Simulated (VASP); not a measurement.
# P in VASP: settings compared, part 2 of 2

VASP 6.6.1. Earlier steps stand in the parts before.

## 5. Relaxation of cell and atoms, LDA

This run uses another cell than the first one.

The input, INCAR:

```
  PREC = Accurate
  ENCUT = 600
  EDIFF = 1E-7
  ISMEAR = -1
  SIGMA = 0.02
  LREAL = False
  LASPH = True
  NELM = 100
  ALGO = Normal
  ISIF = 3
  LWAVE = False
  LCHARG = False
  LDIPOL = True
  IDIPOL = 3
  DIPOL = 0.5 0.5 0.348
  GGA = CA
  IBRION = 2
  NSW = 80
  EDIFFG = -0.005
```

The input, KPOINTS:

```
regular mesh
0
Gamma
  12 12 1
```

The input, POSCAR:

```
P
1.0
    3.2789996868      0.0000000000      0.0000000000
   -1.6394998434      2.8396970278      0.0000000000
    0.0000000000      0.0000000000     26.1518814016
P
2
Direct
    0.3333333333      0.6666666667      0.3237635899
    0.6666666667      0.3333333333      0.3712510602
```

Potentials or basis: VASP PAW LDA potentials, release 64 (P).

Launch:

```sh
cat potpaw_LDA.64/P/POTCAR > POTCAR
mpirun -np 1 vasp_std > vasp.out
```

Run time: 2.9 min. Hardware: 1 thread of Intel Xeon 6975P-C (Granite Rapids), shared host; peak memory 0.33 GiB.

The run converged. Its results:

- Free energy: -11.8412 eV
- Relaxed cell: a = 3.213 Å, b = 3.213 Å, c = 26.112 Å, α = 90.00°, β = 90.00°, γ = 120.00°
- Space group after relaxing (to 0.1 Å): P-3m1 (No. 164)
- Energy gained by relaxing: 12.6 meV/atom
- Ionic steps: 5
- Band gap on the k mesh: 1.87 eV (least direct gap 2.15 eV)

Forces in eV/Å, atoms in the order of the input:
```
P    0.000  0.000  0.002
P    0.000  0.000 -0.002
```

Step by step:
```
step  energy change (eV)  largest force (eV/Å)  pressure (GPa)  volume (Å³)
   1              0.0000                0.3291           -0.60       243.51
   2             -0.0052                0.7737            0.56       227.82
   3             -0.0221                0.2357           -0.02       234.90
   4             -0.0248                0.0848            0.00       232.86
   5             -0.0252                0.0021            0.00       233.39
```

Final structure:
```
P
1.0
     3.21257    0.00000    0.00000
    -1.60629    2.78217    0.00000
     0.00000    0.00000   26.11193
P
2
Direct
  0.33333 0.66667 0.32384
  0.66667 0.33333 0.37117
```

Levels at points of the mesh, in eV from the valence-band top:
| k point | band 2 | band 3 | band 4 | band 5 | band 6 | band 7 | band 8 | band 9 |
| --- | --- | --- | --- | --- | --- | --- | --- | --- |
| (0.00, 0.00, 0.00) | -6.62 | -0.62 | 0.00 | 0.00 | 4.06 | 4.06 | 4.21 | 5.33 |
| (0.50, 0.00, 0.00) | -9.14 | -3.21 | -2.30 | -1.48 | 1.95 | 3.41 | 5.49 | 6.25 |

Caveat: the relaxation moved the vacuum too, so the length across it says nothing of the material.

## 6. Single point, HSE06

This run uses another cell than the first one.

The input, POSCAR:

```
P
1.0
    3.2642129364      0.0000000000      0.0000000000
   -1.6321064682      2.8268913263      0.0000000000
    0.0000000000      0.0000000000     26.1518814016
P
2
Direct
    0.3333333333      0.6666666667      0.3242472844
    0.6666666667      0.3333333333      0.3707673657
```

The input, INCAR.step1:

```
  ALGO = Normal
  DIPOL = 0.5 0.5 0.348
  EDIFF = 1E-5
  ENCUT = 520
  GGA = PE
  IDIPOL = 3
  ISIF = 2
  ISMEAR = -1
  LASPH = True
  LCHARG = False
  LDIPOL = True
  LREAL = False
  LWAVE = True
  NBANDS = 12
  NELM = 80
  PREC = Accurate
  SIGMA = 0.02
```

The input, INCAR.step2:

```
  ALGO = Normal
  DIPOL = 0.5 0.5 0.348
  EDIFF = 1E-6
  ENCUT = 520
  GGA = PE
  HFSCREEN = 0.2079
  IDIPOL = 3
  ISIF = 2
  ISMEAR = -1
  ISTART = 1
  LASPH = True
  LCHARG = False
  LDIPOL = True
  LHFCALC = True
  LREAL = False
  LWAVE = False
  NBANDS = 12
  NELM = 80
  PREC = Accurate
  PRECFOCK = Normal
  SIGMA = 0.02
```

The input, KPOINTS:

```
k-points
0
Gamma
  6 6 1
```

Potentials or basis: VASP PAW PBE potentials, release 64 (P).

Launch:

```sh
cat potpaw_PBE.64/P/POTCAR > POTCAR
cp INCAR.step1 INCAR
mpirun -np 1 vasp_std > vasp.out
cp INCAR.step2 INCAR
mpirun -np 1 vasp_std > vasp.out
```

OUTCAR:

```text
EDIFF = 1E-6
   ENCUT = 520
   GGA = PE
   HFSCREEN = 0.2079
   ISIF = 2
   ISMEAR = -1
   ISTART = 1
   LASPH = True
   LHFCALC = True
   LREAL = False
   NELM = 80
   PREC = Accurate
   PRECFOCK = Normal

 ion  position               nearest neighbor table
   1  0.333  0.667  0.324-   2 2.24   2 2.24   2 2.24
   2  0.667  0.333  0.371-   1 2.24   1 2.24   1 2.24

  LATTYP: Found a hexagonal cell.
 ALAT       =     3.2642129364
 C/A-ratio  =     8.0116959007

  Lattice vectors:

 A1 = (   3.2642129364,   0.0000000000,   0.0000000000)
 A2 = (  -1.6321064682,   2.8268913263,   0.0000000000)
 A3 = (   0.0000000000,   0.0000000000,  26.1518814016)

Analysis of symmetry for initial positions (statically):
=====================================================================
 Subroutine PRICEL returns:
 Original cell was already a primitive cell.

 Routine SETGRP: Setting up the symmetry group for a
 hexagonal supercell.

 Subroutine GETGRP returns: Found 12 space group operations
 (whereof  6 operations were pure point group operations)
 out of a pool of 24 trial point group operations.

The static configuration has the point symmetry C_3v.
 The point group associated with its full space group is D_3d.

Analysis of symmetry for dynamics (positions and initial velocities):
=====================================================================
 Subroutine PRICEL returns:
 Original cell was already a primitive cell.

 Routine SETGRP: Setting up the symmetry group for a
 hexagonal supercell.

 Subroutine GETGRP returns: Found 12 space group operations
 (whereof  6 operations were pure point group operations)
 out of a pool of 24 trial point group operations.

The dynamic configuration has the point symmetry C_3v.
 The point group associated with its full space group is D_3d.

 Subroutine INISYM returns: Found 12 space group operations
 (whereof  6 operations are pure point group operations),
 and found     1 'primitive' translations

----------------------------------------------------------------------------------------

                                     Primitive cell

  volume of cell :     241.3185

  direct lattice vectors                    reciprocal lattice vectors
     3.264212936  0.000000000  0.000000000     0.306352563  0.176872735  0.000000000
    -1.632106468  2.826891326  0.000000000     0.000000000  0.353745470  0.000000000
     0.000000000  0.000000000 26.151881402     0.000000000  0.000000000  0.038238167

  length of vectors
     3.264212936  3.264212936 26.151881402     0.353745470  0.353745470  0.038238167

  position of ions in fractional coordinates (direct lattice)
     0.333333333  0.666666667  0.324247284
     0.666666667  0.333333333  0.370767366

  ion indices of the primitive-cell ions
   primitive index   ion index
                 1           1
                 2           2

----------------------------------------------------------------------------------------

 KPOINTS: k-points
[... 40 lines left out ...]
 SYSTEM =  unknown system
   PREC   = accura    normal or accurate (medium, high low for compatibility)
   ISTART =      1    job   : 0-new  1-cont  2-samecut
   ICHARG =      0    charge: 1-file 2-atom 10-const
   ISPIN  =      1    spin polarized calculation?
   LNONCOLLINEAR =      F non collinear calculations
   LSORBIT =      F    spin-orbit coupling
   LASPH  =      T    aspherical Exc in radial PAW
   ENCUT  =  520.0 eV  38.22 Ry    6.18 a.u.   6.07  6.07 48.63*2*pi/ulx,y,z
   NELM   =     80;   NELMIN=  2; NELMDL=  0     # of ELM steps
   EDIFF  = 0.1E-05   stopping-criterion for ELM
   LREAL  =      F    real-space projection
   EDIFFG = 0.1E-04   stopping-criterion for IOM
   NSW    =      0    number of steps for IOM
   IBRION =     -1    ionic relax: 0-MD 1-quasi-New 2-CG
   NFREE  =      0    steps in history (QN), initial steepest desc. (CG)
   ISIF   =      2    stress and relaxation
   ISYM   =      3    0-nonsym 1-usesym 2-fastsym
   POTIM  = 0.5000    time-step for ionic-motion
   TEBEG  =    0.0;   TEEND  =   0.0 temperature during run
   PSTRESS=    0.0 pullay stress
   NELECT =      10.0000    total number of electrons
   NUPDOWN=      -1.0000    fix difference up-down
   EMIN   =  10.00;   EMAX   =-10.00  energy-range for DOS
   EFERMI =   0.00;   METHOD = LEGACY
   ISMEAR =    -1;   SIGMA  =   0.02  broadening in eV -4-tet -1-fermi 0-gaus
   EFERMI_NEDOS =   21; number of points for ismear=-14 and -15
   IALGO  =     38    algorithm
   IMIX   =      1    mixing-type and parameters
     AMIX     =   0.40;   BMIX     =  1.00
     AMIX_MAG =   1.60;   BMIX_MAG =  1.00
  volume/ion in A,a.u.               =     120.66       814.25
  Fermi-wavevector in a.u.,A,eV,Ry     =   0.566515  1.070558  4.366642  0.320939
  Thomas-Fermi vector in A             =   1.604943
   LORBIT       =      0    0 simple, 1 ext, 2 COOP (PROOUT), +10 PAW based schemes
   GGA     = PE    functional components
   LHFCALC =     T    Hartree Fock is set to
   PRECFOCK=normal    Normal, Fast or Accurate (Low or Medium for compatibility)
   ENCUT4O =  -1.0   cutoff for four orbital integrals eV
   NKREDX  =     1    reduce k-point grid by
   NKREDY  =     1    reduce k-point grid by
   NKREDZ  =     1    reduce k-point grid by
   AEXX    =    0.2500 exact exchange contribution
   HFSCREEN=    0.2079 screening length (either q_TF or 0.3 A-1)
   HFSCREENC=   0.2079 screening length for correlation (either q_TF or 0.3 A-1)
   ENCUTFOCK=  -1.0 apply spherical cutoff to Coloumb kernel
   IVDW    =     0    specifies the selected vdW correction
   LEPSILON=     F    determine dielectric tensor
   LRPA    =     F    only Hartree local field effects (RPA)
 non-spin polarized calculation
  energy-cutoff  :      520.00
  volume of cell :      241.32
 maximum number of plane-waves:      6570
  NGX = 20; NGY = 20; NGZ =160

 dipolmoment           0.000000      0.000000     -0.000000 electrons x Angstroem

 number of electron       9.9999998 magnetization

 dipolmoment           0.000000      0.000000      0.000000 electrons x Angstroem

 Free energy of the ion-electron system (eV)
  ---------------------------------------------------
  ext. energy  EPLUGINS =         0.00000000
  ---------------------------------------------------
  free energy    TOTEN  =       -12.83140071 eV

  energy without entropy =      -12.83140071  energy(sigma->0) =      -12.83140071

 E-fermi :  -4.4482     XC(G=0):  -1.6681

 val. band max:       -4.8986000144   @ k =   0.1667   0.1667   0.0000
 cond. band min:      -2.1703437130   @ k =   0.3333   0.0000   0.0000
 fundamental gap:      2.7282563014
 Fermi energy:        -4.4482305025

 k-point     1 :       0.0000    0.0000    0.0000
  band No.  band energies     occupation
      1     -20.6757      2.00000
      2     -12.0551      2.00000
      3      -5.3262      2.00000
      4      -5.0938      2.00000
      5      -5.0938      2.00000
      6       0.0034      0.00000
      7       0.0034      0.00000
      8       0.0044      0.00000
      9       1.1640      0.00000
     10       1.6760      0.00000
     11       2.0441      0.00000
     12       2.3045      0.00000
[... 76 lines left out ...]
 k-point     7 :       0.3333    0.3333    0.0000
  band No.  band energies     occupation
      1     -15.6503      2.00000
      2     -15.6503      2.00000
      3     -10.8749      2.00000
      4      -6.8258      2.00000
      5      -6.8258      2.00000
      6      -1.8918      0.00000
      7       1.8233      0.00000
      8       1.8233      0.00000
      9       4.4196      0.00000
     10       6.0969      0.00000
     11       6.0969      0.00000
     12       6.2453      0.00000

------------------------ aborting loop because EDIFF is reached ----------------------------------------

 vacuum level on the upper side and lower side of the slab       (xc-potential included)         0.000         0.000

  FORCE on cell =-STRESS in cart. coord.  units (eV):
  Direction    XX          YY          ZZ          XY          YZ          ZX
  --------------------------------------------------------------------------------------
  -------------------------------------------------------------------------------------
  Total       -0.1707541     -0.1707541     -0.1716257      0.0000000     -0.0000000      0.0000000
  in kB       -1.1336819     -1.1336819     -1.1394685      0.0000000     -0.0000000      0.0000000
  external PRESSURE =      -1.1356108 kB  Pullay stress =       0.0000000 kB

 VOLUME and BASIS-vectors are now :
 -----------------------------------------------------------------------------
  energy-cutoff  :      520.00
  volume of cell :      241.32
      direct lattice vectors                 reciprocal lattice vectors
     3.264212936  0.000000000  0.000000000     0.306352563  0.176872735  0.000000000
    -1.632106468  2.826891326  0.000000000     0.000000000  0.353745470  0.000000000
     0.000000000  0.000000000 26.151881402     0.000000000  0.000000000  0.038238167

 POSITION                                       TOTAL-FORCE (eV/Angst)
 -----------------------------------------------------------------------------------
     -0.00000      1.88459      8.47968        -0.000000      0.000000      0.127921
      1.63211      0.94230      9.69626         0.000000     -0.000000     -0.127921
 -----------------------------------------------------------------------------------
    total drift:                               -0.000000      0.000000     -0.000004

  FREE ENERGIE OF THE ION-ELECTRON SYSTEM (eV)
  ---------------------------------------------------
  free  energy   TOTEN  =       -12.8314007074 eV

  energy  without entropy=      -12.8314007074  energy(sigma->0) =      -12.83140071

 vacuum level on the upper side and lower side of the slab         1.799         1.799
```

Run time: 5.9 min. Hardware: 1 thread of Intel Xeon 6975P-C (Granite Rapids), shared host; peak memory 0.42 GiB.

Results:

```yaml
Free_energy: -12.8314 eV
Largest_force: 0.128 eV/Å
Band_gap_on_the_k_mesh: 2.73 eV (least direct gap 3.01 eV)
```

Forces in eV/Å, atoms in the order of the input:
```
P    0.000  0.000  0.128
P    0.000  0.000 -0.128
```

Levels at points of the mesh, in eV from the valence-band top:
| k point | band 3 | band 4 | band 5 | band 6 | band 7 | band 8 |
| --- | --- | --- | --- | --- | --- | --- |
| (0.00, 0.00, 0.00) | -0.43 | -0.20 | -0.20 | 4.90 | 4.90 | 4.90 |
| (0.50, 0.00, 0.00) | -3.47 | -2.59 | -1.46 | 2.76 | 4.46 | 6.59 |

Caveat: the PAW data sets were made with another functional, which shifts forces and pressure a little.

## 7. Summary

```tsv
task	level	potentials or basis	cell	k mesh	cutoff (eV)	smearing	grid for exact exchange (PRECFOCK)	share of exact exchange	screening parameter	gap on the mesh (eV)	relaxed volume (Å³/atom)	largest force (eV/Å)
single point	r2SCAN	VASP PAW PBE potentials, release 64 (P)	a = 3.273, b = 3.273, c = 26.152 Å, angles 90.0, 90.0, 120.0°, 2 atoms, atomic positions A	12 × 12 × 1	520	gaussian 0.01 eV	-	-	-	2.20	-	0.15
relaxation of cell and atoms	PBE	VASP PAW PBE potentials, release 64 (P)	relaxed from a = 3.100, b = 3.100, c = 17.000 Å, angles 90.0, 90.0, 120.0°, 2 atoms, atomic positions B	12 × 12 × 1	600	fermi-dirac 0.02 eV	-	-	-	1.96	79.87	-
relaxation of cell and atoms	PBEsol	VASP PAW PBE potentials, release 64 (P)	relaxed from a = 3.279, b = 3.279, c = 26.152 Å, angles 90.0, 90.0, 120.0°, 2 atoms, atomic positions C	12 × 12 × 1	600	fermi-dirac 0.02 eV	-	-	-	1.91	118.63	-
relaxation of cell and atoms	LDA	VASP PAW LDA potentials, release 64 (P)	relaxed from a = 3.279, b = 3.279, c = 26.152 Å, angles 90.0, 90.0, 120.0°, 2 atoms, atomic positions C	12 × 12 × 1	600	fermi-dirac 0.02 eV	-	-	-	1.87	116.69	-
single point	HSE06	VASP PAW PBE potentials, release 64 (P)	a = 3.264, b = 3.264, c = 26.152 Å, angles 90.0, 90.0, 120.0°, 2 atoms, atomic positions D	6 × 6 × 1	520	fermi-dirac 0.02 eV	Normal	0.25	0.2079 1/Å	2.73	-	0.13
```

Alike in all rows: no spin polarisation.

Caveats: the PAW data sets were made with another functional, which shifts forces and pressure a little (at least some runs); the relaxation moved the vacuum too, so the length across it says nothing of the material (at least some runs).

Total energies depend on the potentials used, so only differences within one code and one set of settings carry meaning.

A second look at the settings:

There is a fault in the input of some of the VASP runs behind these results. ISIF = 3 relaxes the whole cell, including the vector across the vacuum. That length has no physical value to relax to, so the relaxed volume means nothing, and if the vacuum shrinks the periodic images begin to interact. Only the in-plane vectors should relax.

Each run in the table below was done again with the change shown and all else as before. No other runs are compared here.

| run | change | quantity | first run | second run |
| --- | --- | --- | --- | --- |
| step 5: P, LDA, 12×12×1 mesh | third vector fixed | length of the vector across the vacuum (Å) | 26.112 | 26.152 |
| P, PBE, 12×12×1 mesh; its input isn't in this part, but step 7 uses its results | third vector fixed | length of the vector across the vacuum (Å) | 17.173 | 17.000 |
| P, PBEsol, 12×12×1 mesh; its input isn't in this part, but step 7 uses its results | third vector fixed | length of the vector across the vacuum (Å) | 26.147 | 26.152 |

The first runs' lengths across the vacuum, and their volumes, are artefacts of the relaxation.

All runs used VASP 6.6.1, the later ones in a build with local bug fixes that don't change this comparison. The second runs took 110 s to 177 s each on one core of an Intel Xeon, on a shared host.
